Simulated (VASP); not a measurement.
# Sr3O2 (Pm-3m) in VASP: relaxation of cell and atoms with PBE

Aim: the relaxation of cell and atoms of Sr3O2 with PBE.

Program: VASP 6.6.1. These are calculated values, not measurements. Logs are shortened: lines on timing, memory, paths and dates and some standing lists are left out, and cuts for length are marked.

### Step 1. The cell of the first run

It takes space group Pm-3m (No. 221, cubic). Conventional cell: a = 4.231 Å, b = 4.231 Å, c = 4.231 Å, α = 90.00°, β = 90.00°, γ = 90.00°. Within 2.8 Å of Sr (site symmetry 4/mmm) lie 2 O at 2.12 Å. O (site symmetry m-3m) has 6 Sr at 2.12 Å within 2.8 Å. O (site symmetry m-3m) has 12 Sr at 2.99 Å and 8 O at 3.66 Å within 3.9 Å.

The cell was generated, and may not be a known phase.

### Step 2. Relaxation of cell and atoms, PBE

INCAR reads:

```
  PREC = Accurate
  ENCUT = 1340
  EDIFF = 1E-7
  ISMEAR = 0
  SIGMA = 0.1
  LREAL = F
  LASPH = T
  NELM = 120
  ALGO = Normal
  ISIF = 3
  LWAVE = F
  LCHARG = F
  GGA = PE
  IBRION = 2
  NSW = 90
  EDIFFG = -0.04
  GGA_COMPAT = F
  NELMIN = 4
```

KPOINTS reads:

```
regular mesh
0
Gamma
  4 4 4
```

POSCAR reads:

```
Sr3O2
1.0
    4.2305399700      0.0000000000      0.0000000000
    0.0000000000      4.2305399700      0.0000000000
    0.0000000000      0.0000000000      4.2305399700
Sr O
3 2
Direct
    0.0000000000      0.5000000000      0.5000000000
    0.5000000000      0.0000000000      0.5000000000
    0.5000000000      0.5000000000      0.0000000000
    0.5000000000      0.5000000000      0.5000000000
    0.0000000000      0.0000000000      0.0000000000
```

Potentials or basis: VASP PAW PBE potentials, release 64 (Sr_sv, O_h).

On the command line:

```console
$ cat potpaw_PBE.64/Sr_sv/POTCAR potpaw_PBE.64/O_h/POTCAR > POTCAR
$ mpirun -np 1 vasp_std > vasp.out
```

OUTCAR:

```text
PREC = Accurate
   ENCUT = 1340
   EDIFF = 1E-7
   ISMEAR = 0
   LREAL = F
   LASPH = T
   NELM = 120
   ISIF = 3
   GGA = PE
   IBRION = 2
   NSW = 90
   EDIFFG = -0.04
   NELMIN = 4

 ion  position               nearest neighbor table
   1  0.000  0.500  0.500-   4 2.12   4 2.12   2 2.99   5 2.99   3 2.99   5 2.99   2 2.99   5 2.99
                             5 2.99   2 2.99   3 2.99   3 2.99   3 2.99   2 2.99
   2  0.500  0.000  0.500-   4 2.12   4 2.12   1 2.99   5 2.99   3 2.99   5 2.99   1 2.99   3 2.99
                             3 2.99   3 2.99   1 2.99   5 2.99   5 2.99   1 2.99
   3  0.500  0.500  0.000-   4 2.12   4 2.12   1 2.99   5 2.99   1 2.99   2 2.99   2 2.99   2 2.99
                             5 2.99   2 2.99   1 2.99   5 2.99   1 2.99   5 2.99
   4  0.500  0.500  0.500-   1 2.12   2 2.12   3 2.12   3 2.12   2 2.12   1 2.12
   5  0.000  0.000  0.000-   1 2.99   2 2.99   3 2.99   1 2.99   2 2.99   1 2.99   3 2.99   1 2.99
                             2 2.99   3 2.99   2 2.99   3 2.99

  LATTYP: Found a simple cubic cell.
 ALAT       =     4.2305399700

  Lattice vectors:

 A1 = (   4.2305399700,   0.0000000000,   0.0000000000)
 A2 = (   0.0000000000,   4.2305399700,   0.0000000000)
 A3 = (   0.0000000000,   0.0000000000,   4.2305399700)

Analysis of symmetry for initial positions (statically):
=====================================================================
 Subroutine PRICEL returns:
 Original cell was already a primitive cell.

 Routine SETGRP: Setting up the symmetry group for a
 simple cubic supercell.

 Subroutine GETGRP returns: Found 48 space group operations
 (whereof 48 operations were pure point group operations)
 out of a pool of 48 trial point group operations.

The static configuration has the point symmetry O_h .

Analysis of symmetry for dynamics (positions and initial velocities):
=====================================================================
 Subroutine PRICEL returns:
 Original cell was already a primitive cell.

 Routine SETGRP: Setting up the symmetry group for a
 simple cubic supercell.

 Subroutine GETGRP returns: Found 48 space group operations
 (whereof 48 operations were pure point group operations)
 out of a pool of 48 trial point group operations.

The dynamic configuration has the point symmetry O_h .

 Subroutine INISYM returns: Found 48 space group operations
 (whereof 48 operations are pure point group operations),
 and found     1 'primitive' translations

----------------------------------------------------------------------------------------

                                     Primitive cell

  volume of cell :      75.7160

  direct lattice vectors                    reciprocal lattice vectors
     4.230539970  0.000000000  0.000000000     0.236376445  0.000000000  0.000000000
     0.000000000  4.230539970  0.000000000     0.000000000  0.236376445  0.000000000
     0.000000000  0.000000000  4.230539970     0.000000000  0.000000000  0.236376445

  length of vectors
     4.230539970  4.230539970  4.230539970     0.236376445  0.236376445  0.236376445

  position of ions in fractional coordinates (direct lattice)
     0.000000000  0.500000000  0.500000000
     0.500000000  0.000000000  0.500000000
     0.500000000  0.500000000  0.000000000
     0.500000000  0.500000000  0.500000000
     0.000000000  0.000000000  0.000000000

  ion indices of the primitive-cell ions
   primitive index   ion index
                 1           1
                 2           2
                 3           3
                 4           4
                 5           5

----------------------------------------------------------------------------------------

 KPOINTS: regular mesh

Automatic generation of k-mesh.
 Grid dimensions read from file:
 generate k-points for:    4    4    4

 Generating k-lattice:

  Cartesian coordinates                     Fractional coordinates (reciprocal lattice)
     0.059094111  0.000000000  0.000000000     0.250000000  0.000000000  0.000000000
     0.000000000  0.059094111  0.000000000     0.000000000  0.250000000  0.000000000
     0.000000000  0.000000000  0.059094111     0.000000000  0.000000000  0.250000000

  Length of vectors
     0.059094111  0.059094111  0.059094111

  Shift w.r.t. Gamma in fractional coordinates (k-lattice)
     0.000000000  0.000000000  0.000000000

 Subroutine IBZKPT returns following result:
 ===========================================

 Found     10 irreducible k-points:

 Following reciprocal coordinates:
            Coordinates               Weight
  0.000000  0.000000  0.000000      1.000000
  0.250000  0.000000  0.000000      6.000000
  0.500000  0.000000  0.000000      3.000000
  0.250000  0.250000  0.000000     12.000000
  0.500000  0.250000  0.000000     12.000000
  0.500000  0.500000  0.000000      3.000000
  0.250000  0.250000  0.250000      8.000000
  0.500000  0.250000  0.250000     12.000000
  0.500000  0.500000  0.250000      6.000000
  0.500000  0.500000  0.500000      1.000000
   k-points           NKPTS =     10   k-points in BZ     NKDIM =     10   number of bands    NBANDS=     25
   number of dos      NEDOS =    301   number of ions     NIONS =      5
   total plane-waves  NPLWV = 157464
   dimension x,y,z NGX =    54 NGY =   54 NGZ =   54
   dimension x,y,z NGXF=   108 NGYF=  108 NGZF=  108
   ions per type =               3   2
   NGX,Y,Z   is equivalent  to a cutoff of  21.22, 21.22, 21.22 a.u.
   NGXF,Y,Z  is equivalent  to a cutoff of  42.44, 42.44, 42.44 a.u.
 SYSTEM =  unknown system
   PREC   = accura    normal or accurate (medium, high low for compatibility)
   ISTART =      0    job   : 0-new  1-cont  2-samecut
   ICHARG =      2    charge: 1-file 2-atom 10-const
   ISPIN  =      1    spin polarized calculation?
   LNONCOLLINEAR =      F non collinear calculations
   LSORBIT =      F    spin-orbit coupling
   LASPH  =      T    aspherical Exc in radial PAW
   ENCUT  = 1340.0 eV  98.49 Ry    9.92 a.u.  12.63 12.63 12.63*2*pi/ulx,y,z
   NELM   =    120;   NELMIN=  4; NELMDL= -5     # of ELM steps
   EDIFF  = 0.1E-06   stopping-criterion for ELM
   LREAL  =      F    real-space projection
   EDIFFG = -.4E-01   stopping-criterion for IOM
   NSW    =     90    number of steps for IOM
   IBRION =      2    ionic relax: 0-MD 1-quasi-New 2-CG
   NFREE  =      1    steps in history (QN), initial steepest desc. (CG)
   ISIF   =      3    stress and relaxation
   ISYM   =      2    0-nonsym 1-usesym 2-fastsym
   POTIM  = 0.5000    time-step for ionic-motion
   TEBEG  =    0.0;   TEEND  =   0.0 temperature during run
   PSTRESS=    0.0 pullay stress
   NELECT =      42.0000    total number of electrons
   NUPDOWN=      -1.0000    fix difference up-down
   EMIN   =  10.00;   EMAX   =-10.00  energy-range for DOS
   EFERMI =   0.00;   METHOD = LEGACY
   ISMEAR =     0;   SIGMA  =   0.10  broadening in eV -4-tet -1-fermi 0-gaus
   EFERMI_NEDOS =   21; number of points for ismear=-14 and -15
   IALGO  =     38    algorithm
   IMIX   =      4    mixing-type and parameters
     AMIX     =   0.40;   BMIX     =  1.00
     AMIX_MAG =   1.60;   BMIX_MAG =  1.00
  volume/ion in A,a.u.               =      15.14       102.19
  Fermi-wavevector in a.u.,A,eV,Ry     =   1.345123  2.541915 24.617796  1.809357
  Thomas-Fermi vector in A             =   2.473062
   LORBIT       =      0    0 simple, 1 ext, 2 COOP (PROOUT), +10 PAW based schemes
   GGA     = PE    functional components
   LHFCALC =     F    Hartree Fock is set to
   AEXX    =    0.0000 exact exchange contribution
   IVDW    =     0    specifies the selected vdW correction
   LEPSILON=     F    determine dielectric tensor
   LRPA    =     F    only Hartree local field effects (RPA)
 conjugate gradient relaxation of ions
 non-spin polarized calculation
 Gauss-broadening in eV      SIGMA  =   0.10
  energy-cutoff  :     1340.00
  volume of cell :       75.72
 maximum number of plane-waves:      8480
 NGX is ok and might be reduce to    54
   NGX = 25   NGY = 25   NGZ = 25

--------------------------------------- Ionic step        1  -------------------------------------------

 number of electron      41.9999998 magnetization

 Free energy of the ion-electron system (eV)
  ---------------------------------------------------
  ext. energy  EPLUGINS =         0.00000000
  ---------------------------------------------------
  free energy    TOTEN  =       -14.75122969 eV

  energy without entropy =      -14.72373332  energy(sigma->0) =      -14.73748151

 E-fermi :   7.4380     XC(G=0): -11.0825

 val. band max:        7.4159470159   @ k =   0.2500   0.2500   0.2500
 cond. band min:       7.5021740852   @ k =   0.2500   0.2500   0.0000
 fundamental gap:      0.0862270693
 Fermi energy:         7.4379591962

 k-point     1 :       0.0000    0.0000    0.0000
  band No.  band energies     occupation
      1     -29.7110      2.00000
      2     -28.6033      2.00000
      3     -28.6033      2.00000
      4     -14.0084      2.00000
      5     -13.1364      2.00000
      6     -13.1364      2.00000
[... 17 lines left out ...]
     24       6.0079      2.00000
     25       6.0079      2.00000
[... 350 lines left out ...]
 POSITION                                       TOTAL-FORCE (eV/Angst)
 -----------------------------------------------------------------------------------
     -0.00000      2.49872      2.49872         0.000000     -0.000000      0.000000
      2.49872     -0.00000      2.49872        -0.000000     -0.000000      0.000000
      2.49872      2.49872      0.00000        -0.000000      0.000000      0.000000
      2.49872      2.49872      2.49872        -0.000000     -0.000000      0.000000
      0.00000      0.00000      0.00000        -0.000000      0.000000      0.000000
 -----------------------------------------------------------------------------------
    total drift:                                0.000000      0.000000      0.000000

  FREE ENERGIE OF THE ION-ELECTRON SYSTEM (eV)
  ---------------------------------------------------
  free  energy   TOTEN  =       -20.4834182450 eV

  energy  without entropy=      -20.4583997178  energy(sigma->0) =      -20.47090898

--------------------------------------- Ionic step        4  -------------------------------------------

 number of electron      41.9999997 magnetization

 Free energy of the ion-electron system (eV)
  ---------------------------------------------------
  ext. energy  EPLUGINS =         0.00000000
  ---------------------------------------------------
  free energy    TOTEN  =       -20.49115676 eV

  energy without entropy =      -20.46425282  energy(sigma->0) =      -20.47770479

 E-fermi :   3.7680     XC(G=0):  -8.7812

 val. band max:        3.7251689487   @ k =   0.2500   0.0000   0.0000
 cond. band min:       3.8050182241   @ k =   0.5000   0.2500   0.2500
 fundamental gap:      0.0798492755
 Fermi energy:         3.7679519587

 k-point     1 :       0.0000    0.0000    0.0000
  band No.  band energies     occupation
      1     -33.2872      2.00000
      2     -33.1362      2.00000
      3     -33.1362      2.00000
      4     -15.9027      2.00000
      5     -15.6776      2.00000
      6     -15.6776      2.00000
[... 17 lines left out ...]
     24       3.5625      1.99634
     25       3.5625      1.99634
[... 272 lines left out ...]
 POSITION                                       TOTAL-FORCE (eV/Angst)
 -----------------------------------------------------------------------------------
     -0.00000      2.52034      2.52034         0.000000     -0.000000      0.000000
      2.52034     -0.00000      2.52034        -0.000000     -0.000000      0.000000
      2.52034      2.52034      0.00000        -0.000000      0.000000      0.000000
      2.52034      2.52034      2.52034        -0.000000     -0.000000      0.000000
      0.00000      0.00000      0.00000        -0.000000      0.000000      0.000000
 -----------------------------------------------------------------------------------
    total drift:                                0.000000      0.000000      0.000000

  FREE ENERGIE OF THE ION-ELECTRON SYSTEM (eV)
  ---------------------------------------------------
  free  energy   TOTEN  =       -20.4911567640 eV

  energy  without entropy=      -20.4642528155  energy(sigma->0) =      -20.47770479

 reached required accuracy - stopping structural energy minimisation
```

It took 7.5 min on 1 thread of Intel Xeon Platinum 8259CL at 2.50GHz (Skylake/Cascade Lake), shared host; peak memory 0.46 GiB.

What came out:

```
Free energy                           : -20.4912 eV
Relaxed volume                        : 25.62 Å³/atom
Relaxed cell                          : a = 5.041 Å, b = 5.041 Å, c = 5.041 Å, α = 90.00°, β = 90.00°, γ = 90.00°
Space group after relaxing (to 0.1 Å) : Pm-3m (No. 221)
Energy gained by relaxing             : 1148.0 meV/atom
Ionic steps                           : 4
Pressure after relaxing               : -0.1 GPa
```

Step by step:
| step | energy change (eV) | largest force (eV/Å) | pressure (GPa) | volume (Å³) |
| --- | --- | --- | --- | --- |
| 1 | 0.0000 | 0.0000 | 53.89 | 75.72 |
| 2 | -5.4975 | 0.0000 | -3.86 | 146.37 |
| 3 | -5.7322 | 0.0000 | 0.85 | 124.81 |
| 4 | -5.7399 | 0.0000 | -0.08 | 128.08 |

Final structure:
```
CELL_PARAMETERS angstrom
5.04068 0.00000 0.00000
0.00000 5.04068 0.00000
0.00000 0.00000 5.04068
ATOMIC_POSITIONS crystal
Sr 0.00000 0.50000 0.50000
Sr 0.50000 0.00000 0.50000
Sr 0.50000 0.50000 0.00000
O 0.50000 0.50000 0.50000
O 0.00000 0.00000 0.00000
```

Levels at points of the mesh, in eV from the Fermi level:
```
           k point  band 17  band 18  band 19  band 20  band 21  band 22  band 23  band 24  band 25
(0.00, 0.00, 0.00)    -4.63    -2.57    -2.50    -2.50    -2.50    -0.57    -0.57    -0.21    -0.21
(0.50, 0.00, 0.00)    -4.77    -3.48    -2.68    -2.68    -0.63     0.07     0.16     0.81     2.06
(0.50, 0.50, 0.00)    -4.92    -3.04    -3.04    -2.78     0.81     1.06     1.06     1.53     1.63
(0.50, 0.50, 0.50)    -6.18    -2.73    -2.73    -2.73    -0.09     0.48     0.48     0.48     1.93
```

Caveat: the k points lie up to 0.31 Å⁻¹ apart in the final cell; the volume moved by over 15 % at a fixed basis, so the end points are rough; the highest band isn't always empty, so the run may have too few bands.

A closer look at the VASP input:

The output of the VASP run above holds a warning:

```
Your highest band is occupied at some k-points! Unless you are
performing a calculation for an insulator or semiconductor, without
unoccupied bands, you have included TOO FEW BANDS!! Please increase
the parameter NBANDS in file INCAR to ensure that the highest band
is unoccupied at all k-points. It is always recommended to include
a few unoccupied bands to accelerate the convergence of
molecular-dynamics runs (even for insulators or semiconductors),
since the presence of unoccupied bands improves wavefunction
prediction and helps to suppress 'band-crossings'.
```

With 25 bands the highest one wasn't always empty. A run without an empty band can't tell whether further states should be occupied, and if they should, its results are off.

The run was repeated with this line in the INCAR, all else as before:

```
NBANDS = 35
```

The warning no longer appears.

|  | first run | second run |
| --- | --- | --- |
| energy per atom, σ → 0 (eV) | -4.0955 | -4.0968 |
| relaxed volume per atom (Å³) | 25.62 | 25.56 |
| relaxed length of the first cell vector (Å) | 5.041 | 5.037 |

Here the values hardly move, which could only be known by checking.

Both runs used VASP 6.6.1, the later one in a build with local bug fixes. The second took 7.3 min on one core of an Intel Xeon Platinum 8259CL, on a shared host.
